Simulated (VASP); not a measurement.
Here is a VASP 6.6.1 calculation.

Contents of POSCAR:

```
PbS
1.0
    0.0000000000      2.9657500000      2.9657500000
    2.9657500000      0.0000000000      2.9657500000
    2.9657500000      2.9657500000      0.0000000000
Pb S
1 1
Direct
    0.0000000000      0.0000000000      0.0000000000
    0.5000000000      0.5000000000      0.5000000000
```

INCAR.step1

```
PREC = Accurate
ENCUT = 450
EDIFF = 1E-8
ISMEAR = 0
SIGMA = 0.01
LREAL = F
LASPH = T
NELM = 100
ALGO = Normal
LWAVE = T
LCHARG = F
GGA = PE
```

The input INCAR.step2:

```
PREC = Accurate
ENCUT = 450
EDIFF = 1E-8
ISMEAR = 0
SIGMA = 0.01
LREAL = F
LASPH = T
NELM = 1
ALGO = Exact
LWAVE = T
LCHARG = F
GGA = PE
NBANDS = 129
LOPTICS = T
ISTART = 1
```

File INCAR.step3:

```
PREC = Accurate
ENCUT = 450
EDIFF = 1E-8
ISMEAR = 0
SIGMA = 0.01
LREAL = F
LASPH = T
ALGO = EVGW0
LWAVE = F
LCHARG = F
GGA = PE
NELMGW = 1
NBANDS = 129
ENCUTGW = 100
NOMEGA = 50
PRECFOCK = Fast
ISTART = 1
NBANDSGW = 19
```

File KPOINTS:

```
regular mesh
0
Gamma
  4 4 4
```

Potentials or basis: VASP PAW PBE potentials, release 64 (Pb_d_GW, S_GW).

Command:

```sh
$ cat potpaw_PBE.64/Pb_d_GW/POTCAR potpaw_PBE.64/S_GW/POTCAR > POTCAR
$ cp INCAR.step1 INCAR
$ mpirun -np 1 vasp_std > vasp.out
$ cp INCAR.step2 INCAR
$ mpirun -np 1 vasp_std > vasp.out
$ cp INCAR.step3 INCAR
$ mpirun -np 1 vasp_std > vasp.out
```

**Question.** What does it give for the quasiparticle gap?

**Answer.** 1.21 eV.

**Question.** What does it give for the least direct quasiparticle gap?

**Answer.** 1.21 eV.

**Question.** Estimate the band gap on the k mesh, mean-field level.

**Answer.** 0.36 eV, direct.

Caveat: the k mesh is coarse (spacing up to 0.46 Å⁻¹), so the values aren't converged; screening cutoff and mesh are small and nothing is extrapolated, so the quasiparticle values aren't converged; spin-orbit coupling is left out, which as a rule narrows the gap of such compounds by several tenths of an eV. A k mesh can miss the band edges.

A closer look at the VASP input:

There is a warning in the output of the VASP run above:

```
Automatic setting of frequency mesh for GW failed. Frequency mesh
properly not suitable for determining QP energies. Consider
increasing number of kpoints.
```

The frequency grid, with NOMEGA = 50 and OMEGAMAX left to VASP, is too coarse for a Kohn–Sham gap of 0.36 eV. The warning speaks of k-points, but it appears when OMEGAMAX/NOMEGA is more than about half the Kohn–Sham gap, and a denser frequency grid ends it on the same k mesh.

The run was repeated with these lines in the INCAR, and nothing else changed:

```
NOMEGA = 192
OMEGAMAX = 30
```

The warning no longer appears. A third run, with NOMEGA = 288, tests whether that is enough.

|  | first run | second run | third run |
| --- | --- | --- | --- |
| quasiparticle gap (eV) | 1.21 | 0.57 | 0.56 |

The coarse grid made the gap 0.64 eV wider than the second run's. Refining further moves it by only 0.01 eV, so about 0.56 eV is the value to keep from these settings. The k mesh, the bands and the response cutoff are unchanged, so this says nothing about their convergence.

All runs used VASP 6.6.1, the later ones in a build with local bug fixes that don't change this comparison. The second took 147 s on one core of an Intel Xeon 6975P-C, on a shared host.
